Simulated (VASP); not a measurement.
The system is Sn3C.

```
CELL_PARAMETERS angstrom
0.00000 3.60461 3.60461
3.60461 0.00000 3.60461
3.60461 3.60461 0.00000
ATOMIC_POSITIONS crystal
Sn 0.25000 0.25000 0.25000
Sn 0.75000 0.75000 0.75000
Sn 0.50000 0.50000 0.50000
C 0.00000 0.00000 0.00000
```

The cell was generated, and may not be a known phase.

- Program: VASP 6.6.1
- Task: relaxation of cell and atoms
- Functional: PBE
- Potentials or basis: VASP PAW PBE potentials, release 64 (Sn_d, C)
- Cutoff: 600 eV
- k mesh: 4 × 4 × 4
- Occupations: gaussian, width 0.1 eV
- Spin: no spin polarisation

At the start: pressure -3.7 GPa; volume 23.42 Å³/atom.

Problem. Where does the relaxation end?

Solution. Over 3 steps the energy falls by 18.8 meV/atom and the volume is 21.88 Å³/atom (-6.6 %); space group Fm-3m (No. 225, to 0.1 Å) before and after.

The path:
| step | energy change (eV) | largest force (eV/Å) | pressure (GPa) | volume (Å³) |
| --- | --- | --- | --- | --- |
| 1 | 0.0000 | 0.0000 | -3.70 | 93.67 |
| 2 | -0.0730 | 0.0000 | 0.76 | 86.54 |
| 3 | -0.0753 | 0.0000 | 0.00 | 87.54 |

Final structure:
```xyz
4
Lattice="0.0000 3.5241 3.5241 3.5241 0.0000 3.5241 3.5241 3.5241 0.0000" Properties=species:S:1:pos:R:3 pbc="T T T"
Sn    1.7621    1.7621    1.7621
Sn    5.2862    5.2862    5.2862
Sn    3.5241    3.5241    3.5241
C     0.0000    0.0000    0.0000
```

Caveat: the k points lie up to 0.39 Å⁻¹ apart in the final cell; the highest band isn't always empty, so the run may have too few bands.

The PBE cell relaxation behind this (4 atoms in its input) took 2.8 min on one MPI rank of AMD EPYC 7R13. Command: `mpirun -np 1 vasp_std > vasp.out`. The host was shared with other jobs, which can slow a run.

Follow-up:

The output of the VASP run above holds a warning:

```
Your highest band is occupied at some k-points! Unless you are
performing a calculation for an insulator or semiconductor, without
unoccupied bands, you have included TOO FEW BANDS!! Please increase
the parameter NBANDS in file INCAR to ensure that the highest band
is unoccupied at all k-points. It is always recommended to include
a few unoccupied bands to accelerate the convergence of
molecular-dynamics runs (even for insulators or semiconductors),
since the presence of unoccupied bands improves wavefunction
prediction and helps to suppress 'band-crossings'.
```

With 27 bands the highest one wasn't always empty. A run without an empty band can't tell whether further states should be occupied, and if they should, its results are off.

So the calculation was run again with this line in the INCAR, all else as before:

```
NBANDS = 38
```

The warning no longer appears.

|  | first run | second run |
| --- | --- | --- |
| energy per atom, σ → 0 (eV) | -3.8623 | -3.8664 |
| relaxed volume per atom (Å³) | 21.88 | 21.87 |

With the change the energy per atom falls by 0.0041 eV. As far as this setting goes, the second run's values are the better ones. The other settings and the input cell are as before, and weren't tested.

Both runs used VASP 6.6.1, the later one in a build with local bug fixes that don't change this comparison. The second took 59 s on one core of an Intel Xeon 6975P-C, on a shared host.
